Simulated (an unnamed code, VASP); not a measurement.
# GaP in two plane-wave programs, part 2 of 2

Aim: how closely do two programs agree when they are given the same cell, functional and k mesh? The cell is taken from a series of runs on this material, whose earlier steps may have relaxed, scaled, displaced or heated it; both programs get it as it stands.

VASP 6.6.1 and the unnamed code.

So far: Starting point; VASP: G0W0 gap, PBE, DFT+U.

**3. The unnamed code: G0W0 gap, PBE, DFT+U**

Level of this step: the unnamed code beside VASP: G0W0 on Kohn-Sham DFT, plane waves, PBE, DFT+U (unnamed code).

The unnamed code runs on its PAW soft_1 files.

The same cell, functional and mesh now go to the unnamed code, which takes its cutoff from its data sets.

Contents of input.yaml:

```yaml
crystal:
  lattice:
    - [0.0, 2.72525, 2.72525]
    - [2.72525, 0.0, 2.72525]
    - [2.72525, 2.72525, 0.0]
  atoms:
    - { symbol: Ga, position: [0.0, 0.0, 0.0] }
    - { symbol: P, position: [0.25, 0.25, 0.25] }
kpoints:
  mp_grid: { grid: [6, 6, 6] }
hamiltonian:
  xc: pbe
  hubbard:
    projectors: ortho-atomic
    sites: [{ species: Ga, l: d, u_eff: 4.0 }]
  pseudopotentials: { kind: paw, paw: { folder: soft_1 } }
scf:
  occupations: { method: fixed }
gw:
  n_empty_bands: 168
  ecut_chi: 150.0
  qp_bands: [v2, c2]
  qp_kpoints: band_edges
  screening: { model: contour_deformation }
```

Run with:

```console
$ dft run input.yaml --threads 3 --pin off --max-ram 92160MiB --backend cuda --events-out ev --progress --plain --runs-dir out --devices 1 --max-vram 13GiB
```

Numbers of over 12 decimals in the logs are rounded to 6 here.

The log of the run:

```text
GPUs: using 1 of 1 available (devices: 1).
Engine: dft, x86_64-unknown-linux-gnu
Pseudopotentials: kind: paw
Pseudopotential: Ga, paw, valence charge 13, recommended cutoff 420 eV (normal), soft_1/Ga.paw
Pseudopotential: P, paw, valence charge 5, recommended cutoff 420 eV (normal), soft_1/P.paw
Functional definition: PBE
  parameter kappa = 0.804
  parameter beta = 0.066725
  exchange = pbe_x(kappa = kappa, mu = beta*pi^2/3)
  correlation = pbe_c(beta = beta)
device memory: the entry about to start is reckoned to put 0.4 GiB on a device that reports 60.4 GiB free (of which the cap on the GPU budget leaves the run 13.0 GiB)
GPU FFT provider: cuFFT
GPU libraries: cuBLAS 13.8.2, cuFFT 12.4.0, cuSOLVER 12.3.4
Crystal: 2 atoms, lattice volume = 40.481 Å³
Basis set: ecut = 420 eV, 749 PW (Γ)
Bands: 13, of which v1, the nominal top of the filled ones, is band 9 counted from 1 (8 counted from 0)
Symmetry: 24 space group operations
Space group: F-43m (ITA 216), of the structure as read, at distance tolerance 3.4e-5 Å
k-points: 16 of 216 (time reversal used)
Non-local potential: Ga, projectors of the file, l = 0: 2, l = 1: 2, l = 2: 3, l = 3: 1
Non-local potential: P, projectors of the file, l = 0: 2, l = 1: 2, l = 2: 1
PAW form: soft (Blöchl's): semilocal exchange-correlation on the pseudo side does not see the compensation charge
PAW one-centre angular grid: Ga, 590 points (default); XC on 64 Gauss nodes
PAW one-centre angular grid: P, 110 points (default); XC on 64 Gauss nodes
Initial density: superposition of atomic densities (chi_scale 0.1, normalization cell, long waves kept (reshape's long-wave potential 0.00 eV rms))
Initial wavefunctions: pseudopotential atomic-orbital guess
GPU buffer pool allocated for 19683 grid points (all kernels)
GPU transforms: local potential and band sums: pruned to the plane-wave sphere, on 25×25×25
Functional: x = pbe(κ = 0.804, μ = 0.219515), c = pbe(β = 0.066725)
SCF iter   1: F=—  HF=-4539.668647 eV  |F-HF|=—  |Δ(HF+E_count)|=         —  Δρ=4.73e-2  dr2=7.19e-1  ethr=3.10e-3  ⟨swp⟩=5.0  Hψ=1128  notcnv=0  defer=26
preconditioner: auto → none  [insulator: Δε(μ)=1.950 eV  Ē_g=16.446 eV  n_scr=14 (ndim 8)  ℏωp=24.8 eV  f_vac=0.000  ε∞_Penn≈3.3]
SCF iter   2: F=—  HF=-4539.524673 eV  |F-HF|=—  |Δ(HF+E_count)|=   1.44e-1  Δρ=2.17e-2  dr2=1.02e-1  ethr=3.10e-3  ⟨swp⟩=2.0  Hψ=391  notcnv=0  defer=27
SCF iter   3: F=—  HF=-4539.521405 eV  |F-HF|=—  |Δ(HF+E_count)|=   3.27e-3  Δρ=5.62e-3  dr2=1.13e-2  ethr=5.69e-4  ⟨swp⟩=2.9  Hψ=372  notcnv=0  defer=27
SCF iter   4: F=—  HF=-4539.519034 eV  |F-HF|=—  |Δ(HF+E_count)|=   2.37e-3  Δρ=1.94e-3  dr2=6.12e-4  ethr=6.27e-5  ⟨swp⟩=2.4  Hψ=401  notcnv=0  defer=26
SCF iter   5: F=—  HF=-4539.518718 eV  |F-HF|=—  |Δ(HF+E_count)|=   3.16e-4  Δρ=4.33e-4  dr2=3.25e-5  ethr=3.40e-6  ⟨swp⟩=2.0  Hψ=389  notcnv=0  defer=27
SCF iter   6: F=—  HF=-4539.518736 eV  |F-HF|=—  |Δ(HF+E_count)|=   1.85e-5  Δρ=3.68e-5  dr2=2.64e-7  ethr=1.81e-7  ⟨swp⟩=2.1  Hψ=266  notcnv=0  defer=13
SCF iter   7: F=-4539.518736 eV  HF=-4539.518736 eV  |F-HF|=2.08e-8  |Δ(HF+E_count)|=   2.55e-7  Δρ=5.34e-6  dr2=9.89e-9  ethr=5.56e-10  ⟨swp⟩=5.9  Hψ=1111  notcnv=0
SCF 1 converged in 7 iterations: F = -4539.518736 eV  dr2 = 9.89e-9
  greatest PAW one-centre occupation: 0.994 electrons in one spin orbital (limit 2), on the Ga atom at site 0 (counted from 0), in its partial waves of l = 2
device memory: the entry about to start is reckoned to put 0.5 GiB on a device that reports 58.5 GiB free (of which the cap on the GPU budget leaves the run 13.0 GiB)
NSCF: frozen V_eff on 16 k-points, pencils in batches of 32, up to order 52
the band table was solved once the SCF had ended and its energy, with any forces and stress, was formed, with the checks that follow a solve (1093 applications of the Hamiltonian). They found nothing against the state; the energy, forces and stress were not computed again (output.eigenvalues in the input reference)
device memory: the entry about to start is reckoned to put 2.6 GiB on a device that reports 57.9 GiB free (of which the cap on the GPU budget leaves the run 13.0 GiB)
NSCF: frozen V_eff on 16 k-points
G₀W₀ screening: q 1/16
[... further progress lines ...]
device memory: the entry about to start is reckoned to put 0.3 GiB on a device that reports 51.6 GiB free (of which the cap on the GPU budget leaves the run 13.0 GiB)
NSCF: frozen V_eff on 1 k-points
device memory: the entry about to start is reckoned to put 0.3 GiB on a device that reports 51.6 GiB free (of which the cap on the GPU budget leaves the run 13.0 GiB)
NSCF: frozen V_eff on 1 k-points
SCF converged after 7 iterations
Free energy (F): -4539.518736 eV
Harris-Foulkes:  -4539.518736 eV  (|F-HF|=2.08e-8)
Internal energy: -4539.518736 eV  (E = F + TS)
E sigma→0 (E₀):  -4539.518736 eV
Fermi energy:    7.065197 eV
--- Per-component energies (eV) ---
  E_band       = -77.842262
  E_kinetic    = 180.928490
  E_local      = -1676.492915  (includes V_loc(G=0)·N_el)
  E_nonlocal   = -59.908834
  E_hartree    = 1015.565074
  E_xc         = -136.333926
  E_vxc        = -117.156364  (∫ρ·V_xc dr)
  E_hubbard    = 0.018841  (on-site DFT+U / exact-exchange correction)
  E_vhub       = -19.943455  (the Hubbard potential's part of the band-sum identity)
  E_paw        = -2550.650310  (= ΣΔE_a)
  E_vpaw       = -416.396610  (= ΣTr[D̂ρ^β])
  E_aug_tail   = -0.000212  (compensation charges beyond the density's cutoff)
  E_ewald      = -1312.644944
  E_smearing   = -0.000000  (= −TS)
  E_closure    = 0.000000  (closes the sum)
  Σ components = -4539.518736   (vs F -4539.518736, Δ=0.00e0)
--- Band table (eV; the first three rows and the last of 16) ---
  k-point 0: bands = [... 5 lower, -5.4116, 7.0652, 7.0652, 7.0652, 8.9123, 10.9638, 10.9638, 10.9638]
  k-point 1: bands = [... 5 lower, -5.0667, 4.6820, 6.6960, 6.6960, 9.4961, 11.5114, 11.5114, 12.1052]
  k-point 2: bands = [... 5 lower, -4.1397, 1.8654, 6.1626, 6.1626, 8.9797, 11.8870, 11.8870, 14.6770]
  k-point 15: bands = [... 5 lower, -2.4276, 0.4754, 3.6955, 3.8152, 10.5517, 10.7263, 14.6292, 14.6510]
Occupation matrices written to <dir>
--- G₀W₀: contour deformation, 7 samples at zero and on the imaginary axis and 2 off it, 216 q-points, 168 empty bands' worth ---
  eigenvalues of the whole cell's RPA ε∞ on this k-mesh (on a slab, of 1 + 4πα/V) = 12.0690, 12.0690, 12.0690; static W/v taken at q = 0 is 0.082857
  bands read: the sum over 177 bands ends inside a degenerate multiplet in 4 slots, whose members it reads at an even weight; the widest, k=0: bands 177 to 179 (counted from 1) at 1/3 each
  gw.qp_kpoints: band_edges: 9 of 16 stored k-points solved, in 1 pass; an edge of the gap read off the rows below is read off those points alone
    valence top: of the k-points left out ik 8 came nearest to being solved in a further pass, in band 9 (counted from 1, as in the quasiparticle table): it holds the edge there only if its correction is more favourable than any solved in that band by at least 0.510 eV; those differ by 0.112 eV
    conduction bottom: of the k-points left out ik 11 came nearest to being solved in a further pass, in band 10 (counted from 1, as in the quasiparticle table): it holds the edge there only if its correction is more favourable than any solved in that band by at least 0.858 eV; those differ by 0.335 eV
    ik  band        ε_KS         Σx   Σc(E_QP)       V_xc       Z   E_QP_lin       E_QP  E_QP is
     0     8      7.0652   -16.9978     1.1358   -15.2859  0.7652     6.4855     6.4890  root
     0     9      7.0652   -16.9978     1.1358   -15.2859  0.7652     6.4855     6.4890  root
     0    10      8.9123   -10.7687    -4.2044   -15.2333  0.7782     9.1732     9.1725  root
     0    11     10.9638    -7.4553    -4.3958   -12.0186  0.7733    11.1317    11.1313  root
     1     8      6.6960   -16.7003     1.2298   -14.8801  0.7639     6.1016     6.1056  root
     1     9      6.6960   -16.7003     1.2298   -14.8801  0.7639     6.1016     6.1056  root
     1    10      9.4961    -9.4682    -4.2018   -13.8892  0.7772     9.7158     9.7152  root
     1    11     11.5114    -7.5754    -4.5726   -12.3253  0.7655    11.6892    11.6887  root
     2     8      6.1626   -16.5309     1.4430   -14.4681  0.7605     5.5379     5.5428  root
     2     9      6.1626   -16.5309     1.4430   -14.4681  0.7605     5.5379     5.5428  root
     2    10      8.9797    -9.2391    -4.0293   -13.4467  0.7820     9.1584     9.1580  root
     2    11     11.8870    -7.1909    -4.6776   -12.0286  0.7623    12.0475    12.0471  root
     3     8      5.9522   -16.5050     1.5354   -14.3375  0.7589     5.3148     5.3202  root
     3     9      5.9522   -16.5050     1.5354   -14.3375  0.7589     5.3148     5.3202  root
     3    10      8.7529    -9.3435    -3.9605   -13.4715  0.7831     8.9207     8.9204  root
     3    11     11.7909    -6.9787    -4.6193   -11.7395  0.7655    11.9327    11.9324  root
     4     8      6.0669   -16.2789     1.4220   -14.2401  0.7605     5.4452     5.4502  root
     4     9      6.0669   -16.2789     1.4220   -14.2401  0.7605     5.4452     5.4502  root
     4    10      9.8529    -7.9338    -4.1482   -12.2360  0.7789    10.0072    10.0070  root
     4    11     10.8824    -9.2723    -4.4608   -13.8899  0.7672    11.0395    11.0392  root
     6     8      4.5070   -15.9645     1.9300   -13.3920  0.7451     3.8565     3.8644  root
     6     9      5.4473   -16.2364     1.7043   -13.8801  0.7548     4.7888     4.7953  root
     6    10      9.8155    -8.5476    -4.1369   -12.8169  0.7781     9.9481     9.9478  root
     6    11     11.7555    -7.4645    -4.6873   -12.2864  0.7601    11.8904    11.8901  root
[...]
10     8      3.7643   -15.5251     2.3220   -12.5200  0.7322     3.0696     3.0811  root
    10     9      4.6957   -16.0305     2.0127   -13.3382  0.7460     4.0077     4.0162  root
    10    10      9.1329    -7.3881    -3.9108   -11.3183  0.7873     9.1523     9.1523  root
    10    11     10.6168    -7.6212    -4.3554   -12.0650  0.7725    10.7053    10.7051  root
    12     8      4.3920   -15.9710     2.1414   -13.1418  0.7418     3.6948     3.7042  root
    12     9      4.3920   -15.9710     2.1414   -13.1418  0.7418     3.6948     3.7042  root
    12    10      8.7265    -6.8350    -3.7735   -10.5334  0.7930     8.6514     8.6513  root
    12    11      8.8996    -7.8748    -3.8986   -11.8507  0.7852     8.9770     8.9769  root
```

Wall time 10 s (1 × NVIDIA H100 80GB HBM3 (shared by up to 6 runs) with 3 threads of AMD EPYC 7R13 (Zen 3), shared host); peak memory 1.1 GiB.

**4. Differences**

Known differences besides the potentials themselves: U acts on the PAW sphere in VASP and on atomic orbitals in the unnamed code, so only states and trends compare; fixed occupations in the unnamed code, narrow Gaussian smearing in VASP; the cutoff is 420 eV in the unnamed code and 430 eV in VASP; the unnamed code integrates over frequency by contour deformation, VASP on a grid of NOMEGA points; the unnamed code's G0W0 levels solve the quasiparticle equation, VASP's are linearised. Total energies have different zeros and are not compared.

The two programs side by side:

```
                   quantity  unnamed  VASP  difference
  G0W0 gap on the mesh (eV)    2.16  2.18       -0.02
Kohn-Sham gap under it (eV)    1.66  1.66        0.00
```

**5. Results**

```yaml
difference_in_g0w0_gap_on_the_mesh_g0w0_gap_pbe_dft_u: -0.017 eV
```

The difference in G0W0 gap on the mesh is -0.017 eV (G0W0 gap, PBE, DFT+U). How closely two codes agree says nothing of how well the functional describes the real material.

[Lines on the potential files, build, host, timing and source positions are cut from VASP's logs without a mark.]

[Logs are printed without paths, hosts, clocks, repeated set-up lines and the standing remarks that a program may print on its own settings, such as how far it seeks lower states.]

[Hosts, paths, dates, database ids (printed as entryN), source tags and the programs' standing remarks are cut or masked in the printed files.]
